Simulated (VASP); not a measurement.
# Mg3Zn in VASP: further runs

The runs below take Mg3Zn through single point, relaxation of the atoms, with LDA.

Everything below comes from runs of VASP 6.6.1. Logs are shortened: lines on timing, memory, paths and dates and some standing lists are left out, and cuts for length are marked.

**1. The cell of the first run**

The typed cell holds 4 atoms: a = 4.276 Å, b = 4.276 Å, c = 4.276 Å, α = 90.00°, β = 90.00°, γ = 90.00°.

**2. Single point, LDA**

INCAR reads:

```
SYSTEM = Mg3Zn
ALGO = Normal
EDIFF = 1E-6
ENCUT = 600
GGA = CA
GGA_COMPAT = .False.
ISIF = 2
ISMEAR = 1
LASPH = .True.
LCHARG = .False.
LREAL = .False.
LWAVE = .False.
NBANDS = 17
NELM = 120
PREC = Accurate
SIGMA = 0.05
```

KPOINTS reads:

```
k-points
0
Gamma
  4 4 4
  0 0 0
```

POSCAR reads:

```
Mg3Zn
1.0
    4.2755170000      0.0000000000      0.0000000000
    0.0000000000      4.2755170000      0.0000000000
    0.0000000000      0.0000000000      4.2755170000
Mg Zn
3 1
Direct
    0.4979450973      0.5070139857     -0.0007416154
    0.4978110523      0.0066986691      0.4994221536
   -0.0022833369      0.5067234535      0.4986009598
   -0.0021711252      0.0071117432     -0.0008729424
```

Potentials or basis: VASP PAW LDA potentials, release 64 (Mg, Zn).

The run is started by

```bash
$ cat potpaw_LDA.64/Mg/POTCAR potpaw_LDA.64/Zn/POTCAR > POTCAR
$ mpirun -np 1 vasp_std > vasp.out
```

OUTCAR:

```text
SYSTEM = Mg3Zn
   EDIFF = 1E-6
   ENCUT = 600
   GGA = CA
   ISIF = 2
   ISMEAR = 1
   LASPH = .True.
   LREAL = .False.
   NELM = 120
   PREC = Accurate

 ion  position               nearest neighbor table
   1  0.498  0.507  0.999-   3 3.02   2 3.02   3 3.02   4 3.02   2 3.02   4 3.02   4 3.02   2 3.02
                             4 3.02   3 3.02   2 3.02   3 3.03
   2  0.498  0.007  0.499-   1 3.02   4 3.02   4 3.02   1 3.02   3 3.02   3 3.02   3 3.02   3 3.02
                             1 3.02   4 3.02   4 3.02   1 3.02
   3  0.998  0.507  0.499-   4 3.02   1 3.02   1 3.02   4 3.02   2 3.02   2 3.02   2 3.02   2 3.02
                             4 3.02   1 3.02   1 3.03   4 3.03
   4  0.998  0.007  0.999-   3 3.02   2 3.02   2 3.02   1 3.02   3 3.02   1 3.02   1 3.02   3 3.02
                             1 3.02   2 3.02   2 3.02   3 3.03

  LATTYP: Found a simple cubic cell.
 ALAT       =     4.2755170000

  Lattice vectors:

 A1 = (   4.2755170000,   0.0000000000,   0.0000000000)
 A2 = (   0.0000000000,   4.2755170000,   0.0000000000)
 A3 = (   0.0000000000,   0.0000000000,   4.2755170000)

Analysis of symmetry for initial positions (statically):
=====================================================================
 Subroutine PRICEL returns:
 Original cell was already a primitive cell.

 Routine SETGRP: Setting up the symmetry group for a
 simple cubic supercell.

 Subroutine GETGRP returns: Found  1 space group operations
 (whereof  1 operations were pure point group operations)
 out of a pool of 48 trial point group operations.

The static configuration has the point symmetry C_1 .

Analysis of symmetry for dynamics (positions and initial velocities):
=====================================================================
 Subroutine PRICEL returns:
 Original cell was already a primitive cell.

 Routine SETGRP: Setting up the symmetry group for a
 simple cubic supercell.

 Subroutine GETGRP returns: Found  1 space group operations
 (whereof  1 operations were pure point group operations)
 out of a pool of 48 trial point group operations.

The dynamic configuration has the point symmetry C_1 .

 Subroutine INISYM returns: Found  1 space group operations
 (whereof  1 operations are pure point group operations),
 and found     1 'primitive' translations

----------------------------------------------------------------------------------------

                                     Primitive cell

  volume of cell :      78.1566

  direct lattice vectors                    reciprocal lattice vectors
     4.275517000  0.000000000  0.000000000     0.233889843  0.000000000  0.000000000
     0.000000000  4.275517000  0.000000000     0.000000000  0.233889843  0.000000000
     0.000000000  0.000000000  4.275517000     0.000000000  0.000000000  0.233889843

  length of vectors
     4.275517000  4.275517000  4.275517000     0.233889843  0.233889843  0.233889843

  position of ions in fractional coordinates (direct lattice)
     0.497945097  0.507013986  0.999258385
     0.497811052  0.006698669  0.499422154
     0.997716663  0.506723454  0.498600960
     0.997828875  0.007111743  0.999127058

  ion indices of the primitive-cell ions
   primitive index   ion index
                 1           1
                 2           2
                 3           3
                 4           4

----------------------------------------------------------------------------------------

 KPOINTS: k-points

Automatic generation of k-mesh.
 Grid dimensions read from file:
 generate k-points for:    4    4    4

 Generating k-lattice:

  Cartesian coordinates                     Fractional coordinates (reciprocal lattice)
     0.058472461  0.000000000  0.000000000     0.250000000  0.000000000  0.000000000
     0.000000000  0.058472461  0.000000000     0.000000000  0.250000000  0.000000000
     0.000000000  0.000000000  0.058472461     0.000000000  0.000000000  0.250000000

  Length of vectors
     0.058472461  0.058472461  0.058472461

  Shift w.r.t. Gamma in fractional coordinates (k-lattice)
     0.000000000  0.000000000  0.000000000

 Subroutine IBZKPT returns following result:
 ===========================================

 Found     36 irreducible k-points:

 Following reciprocal coordinates:
            Coordinates               Weight
  0.000000  0.000000  0.000000      1.000000
  0.250000  0.000000  0.000000      2.000000
  0.000000  0.250000  0.000000      2.000000
  0.000000  0.000000  0.250000      2.000000
  0.500000  0.000000  0.000000      1.000000
  0.000000  0.500000  0.000000      1.000000
[... 16 lines left out ...]
  0.250000  0.250000  0.250000      2.000000
 -0.250000  0.250000  0.250000      2.000000
 [... further k-points ...]
   k-points           NKPTS =     36   k-points in BZ     NKDIM =     36   number of bands    NBANDS=     17
   number of dos      NEDOS =    301   number of ions     NIONS =      4
   total plane-waves  NPLWV =  46656
   dimension x,y,z NGX =    36 NGY =   36 NGZ =   36
   dimension x,y,z NGXF=    72 NGYF=   72 NGZF=   72
   ions per type =               3   1
   NGX,Y,Z   is equivalent  to a cutoff of  14.00, 14.00, 14.00 a.u.
   NGXF,Y,Z  is equivalent  to a cutoff of  28.00, 28.00, 28.00 a.u.
 SYSTEM =  Mg3Zn
   PREC   = accura    normal or accurate (medium, high low for compatibility)
   ISTART =      0    job   : 0-new  1-cont  2-samecut
   ICHARG =      2    charge: 1-file 2-atom 10-const
   ISPIN  =      1    spin polarized calculation?
   LNONCOLLINEAR =      F non collinear calculations
   LSORBIT =      F    spin-orbit coupling
   LASPH  =      T    aspherical Exc in radial PAW
   ENCUT  =  600.0 eV  44.10 Ry    6.64 a.u.   8.54  8.54  8.54*2*pi/ulx,y,z
   NELM   =    120;   NELMIN=  2; NELMDL= -5     # of ELM steps
   EDIFF  = 0.1E-05   stopping-criterion for ELM
   LREAL  =      F    real-space projection
   EDIFFG = 0.1E-04   stopping-criterion for IOM
   NSW    =      0    number of steps for IOM
   IBRION =     -1    ionic relax: 0-MD 1-quasi-New 2-CG
   NFREE  =      0    steps in history (QN), initial steepest desc. (CG)
   ISIF   =      2    stress and relaxation
   ISYM   =      2    0-nonsym 1-usesym 2-fastsym
   POTIM  = 0.5000    time-step for ionic-motion
   TEBEG  =    0.0;   TEEND  =   0.0 temperature during run
   PSTRESS=    0.0 pullay stress
   NELECT =      18.0000    total number of electrons
   NUPDOWN=      -1.0000    fix difference up-down
   EMIN   =  10.00;   EMAX   =-10.00  energy-range for DOS
   EFERMI =   0.00;   METHOD = LEGACY
   ISMEAR =     1;   SIGMA  =   0.05  broadening in eV -4-tet -1-fermi 0-gaus
   EFERMI_NEDOS =   21; number of points for ismear=-14 and -15
   IALGO  =     38    algorithm
   IMIX   =      4    mixing-type and parameters
     AMIX     =   0.40;   BMIX     =  1.00
     AMIX_MAG =   1.60;   BMIX_MAG =  1.00
  volume/ion in A,a.u.               =      19.54       131.86
  Fermi-wavevector in a.u.,A,eV,Ry     =   1.003484  1.896309 13.700791  1.006980
  Thomas-Fermi vector in A             =   2.136038
   LORBIT       =      0    0 simple, 1 ext, 2 COOP (PROOUT), +10 PAW based schemes
   GGA     = CA    functional components
   LHFCALC =     F    Hartree Fock is set to
   AEXX    =    0.0000 exact exchange contribution
   IVDW    =     0    specifies the selected vdW correction
   LEPSILON=     F    determine dielectric tensor
   LRPA    =     F    only Hartree local field effects (RPA)
 non-spin polarized calculation
 Methfessel and Paxton  Order N= 1 SIGMA  =   0.05
  energy-cutoff  :      600.00
  volume of cell :       78.16
 maximum number of plane-waves:      2624
 NGX is ok and might be reduce to    36
   NGX = 17   NGY = 17   NGZ = 17

 number of electron      18.0000004 magnetization

 Free energy of the ion-electron system (eV)
  ---------------------------------------------------
  ext. energy  EPLUGINS =         0.00000000
  ---------------------------------------------------
  free energy    TOTEN  =        -7.55481719 eV

  energy without entropy =       -7.55200866  energy(sigma->0) =       -7.55388102

 E-fermi :   2.9923     XC(G=0):  -9.5556

 val. band max:        2.9101700927   @ k =   0.5000   0.5000   0.2500
 cond. band min:       2.9929067176   @ k =   0.2500   0.5000   0.2500
 fundamental gap:      0.0827366249
 Fermi energy:         2.9922684831

 k-point     1 :       0.0000    0.0000    0.0000
  band No.  band energies     occupation
      1      -5.0799      2.00000
      2      -4.4195      2.00000
      3      -4.4195      2.00000
      4      -4.3557      2.00000
      5      -4.3557      2.00000
      6      -4.3557      2.00000
[... 9 lines left out ...]
     16      10.1584      0.00000
     17      10.1584      0.00000

 k-point     2 :       0.2500    0.0000    0.0000
  band No.  band energies     occupation
      1      -4.5956      2.00000
      2      -4.4136      2.00000
      3      -4.3705      2.00000
      4      -4.3705      2.00000
      5      -4.3648      2.00000
      6      -4.3539      2.00000
[... 9 lines left out ...]
     16       9.0170      0.00000
     17      10.5891      0.00000

 k-point     3 :       0.0000    0.2500    0.0000
  band No.  band energies     occupation
      1      -4.5956      2.00000
      2      -4.4136      2.00000
      3      -4.3705      2.00000
      4      -4.3705      2.00000
      5      -4.3648      2.00000
      6      -4.3539      2.00000
[... 9 lines left out ...]
     16       9.0170      0.00000
     17      10.5891      0.00000

 k-point     4 :       0.0000    0.0000    0.2500
  band No.  band energies     occupation
      1      -4.5956      2.00000
      2      -4.4136      2.00000
      3      -4.3705      2.00000
      4      -4.3705      2.00000
      5      -4.3648      2.00000
      6      -4.3539      2.00000
[... 9 lines left out ...]
     16       9.0171      0.00000
     17      10.5891      0.00000
[... 343 lines left out ...]
      1      -4.4699      2.00000
      2      -4.3919      2.00000
      3      -4.3785      2.00000
      4      -4.3785      2.00000
      5      -4.3046      2.00000
      6      -1.7163      2.00000
[... 9 lines left out ...]
     16       7.8378      0.00000
     17       8.2970      0.00000

 k-point    23 :       0.2500    0.2500    0.2500
  band No.  band energies     occupation
      1      -4.4173      2.00000
      2      -4.3914      2.00000
      3      -4.3914      2.00000
      4      -4.3629      2.00000
      5      -4.3629      2.00000
      6      -3.5303      2.00000
[... 9 lines left out ...]
     16       8.9966      0.00000
     17      11.7395      0.00000

 k-point    24 :      -0.2500    0.2500    0.2500
  band No.  band energies     occupation
      1      -4.4173      2.00000
      2      -4.3914      2.00000
      3      -4.3914      2.00000
      4      -4.3629      2.00000
      5      -4.3629      2.00000
      6      -3.5303      2.00000
[... 9 lines left out ...]
     16       8.9964      0.00000
     17      11.7393      0.00000

 [... further k-points ...]
[... 5 lines left out ...]
  --------------------------------------------------------------------------------------
  -------------------------------------------------------------------------------------
  Total       -0.8728448     -0.8716971     -0.8732805     -0.0000057      0.0000126     -0.0000131
  in kB      -17.8929396    -17.8694117    -17.9018715     -0.0001176      0.0002592     -0.0002677
  external PRESSURE =     -17.8880743 kB  Pullay stress =       0.0000000 kB

 VOLUME and BASIS-vectors are now :
 -----------------------------------------------------------------------------
  energy-cutoff  :      600.00
  volume of cell :       78.16
      direct lattice vectors                 reciprocal lattice vectors
     4.275517000  0.000000000  0.000000000     0.233889843  0.000000000  0.000000000
     0.000000000  4.275517000  0.000000000     0.000000000  0.233889843  0.000000000
     0.000000000  0.000000000  4.275517000     0.000000000  0.000000000  0.233889843

 POSITION                                       TOTAL-FORCE (eV/Angst)
 -----------------------------------------------------------------------------------
      2.12897      2.16775      4.27235        -0.002476     -0.002416     -0.004810
      2.12840      0.02864      2.13529        -0.000965      0.003735     -0.001999
      4.26575      2.16650      2.13178         0.003095      0.000856      0.007260
      4.26623      0.03041      4.27178         0.000347     -0.002175     -0.000451
 -----------------------------------------------------------------------------------
    total drift:                                0.000263     -0.000041      0.000174

  FREE ENERGIE OF THE ION-ELECTRON SYSTEM (eV)
  ---------------------------------------------------
  free  energy   TOTEN  =        -7.5548171945 eV

  energy  without entropy=       -7.5520086600  energy(sigma->0) =       -7.55388102
```

It took 28 s on 1 thread of Intel Xeon Platinum 8259CL at 2.50GHz (Skylake/Cascade Lake), shared host; peak memory 0.2 GiB.

Results:

* Free energy: -7.5548 eV
* Pressure: -1.8 GPa
* Largest force: 0.008 eV/Å
* Band gap on the k mesh: zero (bands 9 and 10 overlap by 3.28 eV)

Forces in eV/Å, atoms in the order of the input:
```
Mg  -0.002 -0.002 -0.005
Mg  -0.001  0.004 -0.002
Mg   0.003  0.001  0.007
Zn   0.000 -0.002  0.000
```

Caveat: the k points lie up to 0.37 Å⁻¹ apart, too coarse for converged energies and pressures of a metal.

**3. Relaxation of the atoms, LDA**

INCAR reads:

```
PREC = Accurate ; ENCUT = 520
EDIFF = 1E-7 ; ISMEAR = 1
SIGMA = 0.05 ; LREAL = F
LASPH = T ; NELM = 120
ALGO = Normal ; ISIF = 2
LWAVE = F ; LCHARG = F
GGA = CA ; IBRION = 2
NSW = 80 ; EDIFFG = -0.02
GGA_COMPAT = F ; NELMIN = 4
```

KPOINTS reads:

```
regular mesh
0
Gamma
  4 4 4
```

POSCAR reads:

```
Mg3Zn
1.0
    4.2755170000      0.0000000000      0.0000000000
    0.0000000000      4.2755170000      0.0000000000
    0.0000000000      0.0000000000      4.2755170000
Mg Zn
3 1
Direct
    0.5000000000      0.5000000000      0.0000000000
    0.5000000000      0.0000000000      0.5000000000
    0.0000000000      0.5000000000      0.5000000000
    0.0000000000      0.0000000000      0.0000000000
```

Potentials or basis: VASP PAW LDA potentials, release 64 (Mg, Zn).

The run is started by

```bash
$ cat potpaw_LDA.64/Mg/POTCAR potpaw_LDA.64/Zn/POTCAR > POTCAR
$ mpirun -np 1 vasp_std > vasp.out
```

Wall time 6.5 s (1 thread of Intel Xeon Platinum 8259CL at 2.50GHz (Skylake/Cascade Lake), shared host); peak memory 0.15 GiB.

It converged, with:

- Free energy: -7.5549 eV
- Pressure after relaxing: -1.8 GPa

Final structure:
```
CELL_PARAMETERS angstrom
4.27552 0.00000 0.00000
0.00000 4.27552 0.00000
0.00000 0.00000 4.27552
ATOMIC_POSITIONS crystal
Mg 0.50000 0.50000 0.00000
Mg 0.50000 0.00000 0.50000
Mg 0.00000 0.50000 0.50000
Zn 0.00000 0.00000 0.00000
```

Levels at points of the mesh, in eV from the Fermi level:
```
           k point  band 6  band 7  band 8  band 9  band 10  band 11  band 12  band 13
(0.00, 0.00, 0.00)   -7.35   -0.46   -0.46   -0.46    -0.41     1.60     1.60     7.07
(0.50, 0.00, 0.00)   -6.22   -5.69    1.19    1.19     1.74     1.89     1.89     2.69
(0.50, 0.50, 0.00)   -4.71   -3.70   -3.70   -3.44     2.72     3.28     4.01     4.01
(0.50, 0.50, 0.50)   -3.30   -2.10   -2.09   -2.09    -2.09    -0.93    -0.93    -0.93
```

Caveat: the k points lie up to 0.37 Å⁻¹ apart; the relaxation stopped at its first step, so nothing moved; the highest band isn't always empty, so the run may have too few bands.

The «fundamental gap» in VASP's log is the distance between the sampled levels on either side of the Fermi energy, which even a metal has on a finite mesh.

A second look at the settings:

There is a warning in the output of one of the VASP runs behind these results (Mg3Zn, LDA, 4×4×4 mesh):

```
Your highest band is occupied at some k-points! Unless you are
performing a calculation for an insulator or semiconductor, without
unoccupied bands, you have included TOO FEW BANDS!! Please increase
the parameter NBANDS in file INCAR to ensure that the highest band
is unoccupied at all k-points. It is always recommended to include
a few unoccupied bands to accelerate the convergence of
molecular-dynamics runs (even for insulators or semiconductors),
since the presence of unoccupied bands improves wavefunction
prediction and helps to suppress 'band-crossings'.
```

With 13 bands the highest one wasn't always empty. A run without an empty band can't tell whether further states should be occupied, and if they should, its results are off.

The run was repeated with this line in the INCAR, all else as before:

```
NBANDS = 19
```

The warning no longer appears.

|  | first run | second run |
| --- | --- | --- |
| energy per atom, σ → 0 (eV) | -1.8885 | -1.8885 |
| pressure (GPa) | -1.78 | -1.78 |

Here the values hardly move, which could only be known by checking.

Both runs used VASP 6.6.1, the later one in a build with local bug fixes. The second took 7.5 s on one core of an Intel Xeon 6975P-C, on a shared host.
